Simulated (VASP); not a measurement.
# Adsorption of C2H2 on the (0 0 1) face of PtSe2, part 4 of 6

Wanted: the adsorption energy and geometry of C2H2 on the (0 0 1) face of PtSe2. The molecule starts over a hollow site, flat. The start is a cell from a database of measured crystal structures.

VASP 6.6.1, plane waves and PAW; the level of theory is named at each step.

So far. Step 4 (The free molecule): The run ended after 6 ionic steps, 0.010 eV below its first step, once the forces on the free atoms met EDIFFG = -0.03. Step 4 (The free molecule): Energy at zero smearing: -23.24135 eV.

The database entry behind the starting cell has ideal inner coordinates that were not refined, so it need not match the best structure at ambient conditions.

**6. Going on with the relaxation**

Level of this step: PBEsol; plane waves and PAW (Se, Pt, C, H) (VASP).

The relaxation goes on from its last finished geometry.

Input file INCAR:

```
SYSTEM = HPt2CSe4
PREC = Normal
ENCUT = 400
EDIFF = 1E-05
NELM = 120
ISMEAR = 0
SIGMA = 0.05
LREAL = Auto
ALGO = Fast
GGA = PS
NBANDS = 65
LASPH = .TRUE.
LORBIT = 11
LWAVE = .FALSE.
LCHARG = .FALSE.
NCORE = 4
IBRION = 2
NSW = 70
ISIF = 2
EDIFFG = -0.05
POTIM = 0.25
MAXMIX = 40
IDIPOL = 3
LDIPOL = .TRUE.
DIPOL = 0.5 0.5 0.492
ISYM = 0
```

Input file POSCAR:

```
HPt2CSe4
1.0
    7.4480012092      0.0000000000      0.0000000000
   -3.7240006046      6.4501582546      0.0000000000
    0.0000000000      0.0000000000     20.5310000000
Se Pt C H
8 4 2 2
Selective dynamics
Direct
    0.3333333300      0.1666666700      0.3920900100  F F F
    0.3333333300      0.6666666700      0.3920900100  F F F
    0.8333333300      0.1666666700      0.3920900100  F F F
    0.8333333300      0.6666666700      0.3920900100  F F F
    0.1660908829      0.3331217797      0.5166961762  T T T
    0.1690188619      0.8345427474      0.5165222501  T T T
    0.6652549038      0.3306380073      0.5163798691  T T T
    0.6663281621      0.8342676646      0.5165017156  T T T
    0.0001944887      0.9999144763      0.4543493776  T T T
    0.9998235263      0.4999456947      0.4543784247  T T T
    0.4999525589      0.9999409719      0.4536253888  T T T
    0.5000712185      0.4998204456      0.4544913353  T T T
    0.8540098680      0.6834781369      0.6582326925  T T T
    0.9157253811      0.5614689854      0.6553607267  T T T
    0.7985722021      0.7911979171      0.6597474705  T T T
    0.9726740765      0.4541696247      0.6527009742  T T T
```

Input file KPOINTS:

```
Automatic mesh
0
Gamma
3 3 1
0 0 0
```

The projector-augmented-wave data sets are Se, Pt, C and H (PBE family, release 64).

Run with:

```bash
$ mpirun -np 4 vasp_std
```

The log of the run:

```text
[... set-up lines as in an earlier step ...]
 entering main loop
       N       E                     dE             d eps       ncg     rms          rms(c)
DAV:   1     0.698619641885E+03    0.69862E+03   -0.29754E+04   650   0.929E+02
DAV:   2     0.676574421152E+01   -0.69185E+03   -0.65548E+03   979   0.206E+02
DAV:   3    -0.905126110079E+02   -0.97278E+02   -0.95998E+02   779   0.844E+01
DAV:   4    -0.934531763548E+02   -0.29406E+01   -0.29152E+01   820   0.166E+01
[...]
RMM:  18    -0.863511563348E+02   -0.27257E-04   -0.94466E-06   417   0.700E-03    0.289E-03
RMM:  19    -0.863511886325E+02   -0.32298E-04   -0.71105E-06   356   0.543E-03    0.197E-03
RMM:  20    -0.863511967650E+02   -0.81325E-05   -0.15564E-06   249   0.324E-03
   1 F= -.86351197E+02 E0= -.86351197E+02  d E =-.863512E+02
[... from here on, the cycles between the ionic steps are left out ...]
   2 F= -.86351546E+02 E0= -.86351546E+02  d E =-.349580E-03
   6 F= -.86351869E+02 E0= -.86351869E+02  d E =-.125998E-03
  11 F= -.86353001E+02 E0= -.86353001E+02  d E =-.112336E-03
  16 F= -.86353834E+02 E0= -.86353834E+02  d E =-.945451E-03
  21 F= -.86355062E+02 E0= -.86355062E+02  d E =-.391354E-03
  26 F= -.86355790E+02 E0= -.86355790E+02  d E =-.727860E-03
  31 F= -.86356907E+02 E0= -.86356907E+02  d E =-.959429E-03
  36 F= -.86357787E+02 E0= -.86357787E+02  d E =-.271826E-03
  41 F= -.86359568E+02 E0= -.86359568E+02  d E =-.596474E-03
  46 F= -.86361270E+02 E0= -.86361270E+02  d E =-.499250E-03
  51 F= -.86363177E+02 E0= -.86363177E+02  d E =-.159159E-02
  56 F= -.86364559E+02 E0= -.86364559E+02  d E =-.692320E-03
  61 F= -.86365088E+02 E0= -.86365088E+02  d E =-.528454E-03
  66 F= -.86367417E+02 E0= -.86367417E+02  d E =-.232941E-02
  69 F= -.86368535E+02 E0= -.86368535E+02  d E =-.459161E-03
  70 F= -.86369307E+02 E0= -.86369307E+02  d E =-.123182E-02
[...]
opt :   0.5430  next Energy=   -86.369356 (dE=-0.128E-02)
```

Run time: 9.5 min. Hardware: 4 MPI ranks of Intel Xeon 6975P-C (Granite Rapids), shared host; peak memory 0.94 GiB.

From OUTCAR (step 6):

```text
 dipolmoment           0.000000      0.000000     -0.018256 electrons x Angstroem

 k-point     1 :       0.0000    0.0000    0.0000
  band No.  band energies     occupation
    ...
     45      -4.0923      2.00000
     46      -3.9290      2.00000
     47      -3.2766      2.00000
     48      -2.8278      2.00000
     49      -2.8253      2.00000
     50      -0.3728      0.00000
     51      -0.3568      0.00000
     52      -0.3137      0.00000
     53       0.0012      0.00000
     54       0.0145      0.00000
    ...

  Total       -1.9196517     -1.8652607     -0.3302364     -0.0469945      0.0220570     -0.0154478
  in kB       -3.1182635     -3.0299113     -0.5364328     -0.0763374      0.0358292     -0.0250933
  external PRESSURE =      -2.2282026 kB  Pullay stress =       0.0000000 kB

 POSITION                                       TOTAL-FORCE (eV/Angst)
 -----------------------------------------------------------------------------------
      1.86200      1.07503      8.05000        -0.042280      0.021595      0.011684
     -0.00000      4.30011      8.05000        -0.001875     -0.050887     -0.024095
      5.58600      1.07503      8.05000         0.037694      0.036645     -0.032259
      3.72400      4.30011      8.05000        -0.004614     -0.000578      0.064037
      0.00156      2.14889     10.60973        -0.022083      0.003129      0.026420
     -1.85610      5.38135     10.61628         0.018839     -0.001637     -0.022385
      3.72598      2.13983     10.61517        -0.012515      0.001540     -0.020882
      1.85064      5.37973     10.61607         0.024186      0.003215     -0.028193
      3.72274      6.44837      9.33497         0.010597      0.005049     -0.015191
     -1.86233      3.22655      9.33403        -0.004195     -0.008442     -0.003490
      3.72168      0.00116      9.32379         0.000948     -0.003304     -0.015518
      1.86382      3.22558      9.33569        -0.002486     -0.005464     -0.008630
      3.79222      4.41061     13.73835         0.008212      0.001666     -0.020148
      4.72718      3.64888     13.66381         0.073529     -0.077378     -0.040389
      2.96042      5.08902     13.76707        -0.050405      0.031261      0.063882
      5.55854      2.97078     13.56762        -0.033553      0.043592      0.065155
 -----------------------------------------------------------------------------------
    total drift:                                0.007928     -0.006525     -0.165047

  FREE ENERGIE OF THE ION-ELECTRON SYSTEM (eV)
  ---------------------------------------------------
  free  energy   TOTEN  =       -86.3693072683 eV

  energy  without entropy=      -86.3693072683  energy(sigma->0) =      -86.36930727

 vacuum level on the upper side and lower side of the slab         2.609         2.659

[... 5 parts as in an earlier step ...]

[... 10 further parts left out ...]
[key lines of the parts left out:]
E-fermi :  -2.4943
```

CONTCAR:

```
HPt2CSe4
   1.00000000000000
     7.4480012092000001    0.0000000000000000    0.0000000000000000
    -3.7240006046000000    6.4501582545999998    0.0000000000000000
     0.0000000000000000    0.0000000000000000   20.5309999999999988
  Se              Pt              C               H
     8     4     2     2
Selective dynamics
Direct
     0.3333333300000021    0.1666666699999979    0.3920900099999969   F   F   F
     0.3333333300000021    0.6666666699999979    0.3920900099999969   F   F   F
     0.8333333300000021    0.1666666699999979    0.3920900099999969   F   F   F
     0.8333333300000021    0.6666666699999979    0.3920900099999969   F   F   F
     0.1667863694859491    0.3331531322431887    0.5167665031147689   T   T   T
     0.1679406939284962    0.8342972202602735    0.5170851595783840   T   T   T
     0.6661406876628807    0.3317490955217763    0.5170313097921065   T   T   T
     0.6654974317236263    0.8340463384361098    0.5170750303272579   T   T   T
     0.9996920859332031    0.9997226995578669    0.4546769667831400   T   T   T
     0.0000703350832817    0.5002285600567562    0.4546311253095138   T   T   T
     0.4997789107350608    0.0001804851834596    0.4541320645325342   T   T   T
     0.5002834493864479    0.5000779440830161    0.4547119470040221   T   T   T
     0.8510589044604322    0.6837983785823784    0.6691515714945464   T   T   T
     0.9175433767360356    0.5657045488298255    0.6655207715621136   T   T   T
     0.7919666333164479    0.7889759413854707    0.6705504260062585   T   T   T
     0.9766002214282469    0.4605744275483318    0.6608358672724775   T   T   T
```

Step by step (22 of 70):

| step | energy less that of the first step (eV) | largest force (eV/Å) |
| --- | --- | --- |
| 1 | 0.0000 | 0.1691 |
| 4 | -0.0002 | 0.4479 |
| 8 | -0.0012 | 0.1167 |
| 11 | -0.0018 | 0.5052 |
| 14 | -0.0026 | 0.3708 |
| 17 | -0.0029 | 0.2069 |
| 21 | -0.0039 | 0.0772 |
| 24 | -0.0045 | 0.0808 |
| 27 | -0.0047 | 0.0854 |
| 31 | -0.0057 | 0.1178 |
| 34 | -0.0060 | 0.1026 |
| 37 | -0.0066 | 0.1762 |
| 40 | -0.0078 | 0.3137 |
| 44 | -0.0096 | 0.2628 |
| 47 | -0.0104 | 0.4348 |
| 50 | -0.0120 | 0.2182 |
| 54 | -0.0130 | 0.1958 |
| 57 | -0.0135 | 0.2106 |
| 60 | -0.0131 | 0.4306 |
| 63 | -0.0149 | 0.3034 |
| 67 | -0.0167 | 0.1920 |
| 70 | -0.0181 | 0.1141 |

The atoms that moved most (Å):

| atom | dx | dy | dz | length |
| --- | --- | --- | --- | --- |
| H15 | -0.041 | -0.014 | 0.222 | 0.226 |
| C13 | -0.023 | 0.002 | 0.224 | 0.225 |
| C14 | -0.002 | 0.027 | 0.209 | 0.210 |
| H16 | 0.005 | 0.041 | 0.167 | 0.172 |
| Se7 | 0.002 | 0.007 | 0.013 | 0.015 |
| Se6 | -0.007 | -0.002 | 0.012 | 0.014 |
| Se8 | -0.005 | -0.001 | 0.012 | 0.013 |
| Pt11 | -0.002 | 0.002 | 0.010 | 0.011 |

Final coordinates:

```xyz
16
Lattice="7.4480 0.0000 0.0000 -3.7240 6.4502 0.0000 0.0000 0.0000 20.5310" Properties=species:S:1:pos:R:3
Se    1.8620    1.0750    8.0500
Se    0.0000    4.3001    8.0500
Se    5.5860    1.0750    8.0500
Se    3.7240    4.3001    8.0500
Se    0.0016    2.1489   10.6097
Se   -1.8561    5.3813   10.6163
Se    3.7260    2.1398   10.6152
Se    1.8506    5.3797   10.6161
Pt   -3.7253    6.4484    9.3350
Pt    5.5857    3.2266    9.3340
Pt   -0.0023    6.4513    9.3238
Pt    1.8638    3.2256    9.3357
C     3.7922    4.4106   13.7384
C     4.7272    3.6489   13.6638
H     2.9604    5.0890   13.7671
H     5.5585    2.9708   13.5676
```

The run used up its steps with a largest force of 0.11 eV/Å at its last finished step, short of the threshold. The session accepts it under a looser, picked bar, without proof that a minimum is near.

**Going back to the unfinished relaxation**

The relaxation in step 6 stopped after 70 ionic steps without meeting its force threshold of 0.05 eV/Å, because NSW = 70 allowed no more. The sign is a missing line: its log doesn't end with «reached required accuracy». So its last structure isn't yet a minimum, and its CONTCAR becomes the POSCAR of a further run.

The first run and the new tries:

| run | outcome | wall time |
| --- | --- | --- |
| first run | not converged after 70 ionic steps | 9.5 min |
| a restart from CONTCAR | converged after 11 ionic steps | 1.9 min |

The first run was on 4 MPI ranks of Intel Xeon 6975P-C (Granite Rapids), shared host. The rerun used another build of VASP 6.6.1, on 8 MPI ranks of AMD EPYC (Zen 3) in a virtual machine, shared host. The input that worked differs from the first in these lines:

```diff
-NSW = 70
+NSW = 200
+KPAR = 2
```

KPAR shares the k points among the ranks. Started by `mpirun -np 8 vasp_std`, it ends with:

```text
RMM:   2    -0.863712497799E+02    0.41761E-05   -0.52776E-05   418   0.213E-02
  11 F= -.86371250E+02 E0= -.86371250E+02  d E =-.497712E-04
 trial-energy change:   -0.000050  1 .order   -0.000058   -0.000093   -0.000023
 step:   0.2609(harm=  0.2609)  dis= 0.00047  next Energy=   -86.371261 (dE=-0.614E-04)
 reached required accuracy - stopping structural energy minimisation
```

Among its results: energy -86.3712 eV; gap 1.623 eV. The further steps changed the free energy by -1.9 meV for the cell. Wherever the unfinished run's energy is used above, it is off by that much.

[end of part 4 of 6]

[Lines on the potential files, build, host, timing and source positions are cut from VASP's logs without a mark.]

[Logs are printed without paths, hosts, clocks, repeated set-up lines and the standing remarks that a program may print on its own settings, such as how far it seeks lower states.]

[Hosts, paths, dates, database ids (printed as entryN), source tags and the programs' standing remarks are cut or masked in the printed files.]

[Runs that stopped without an error message from VASP are left out.]

[In band tables of VASP the shares of atoms and orbitals are scaled to a sum of 1 inside the atoms' spheres.]
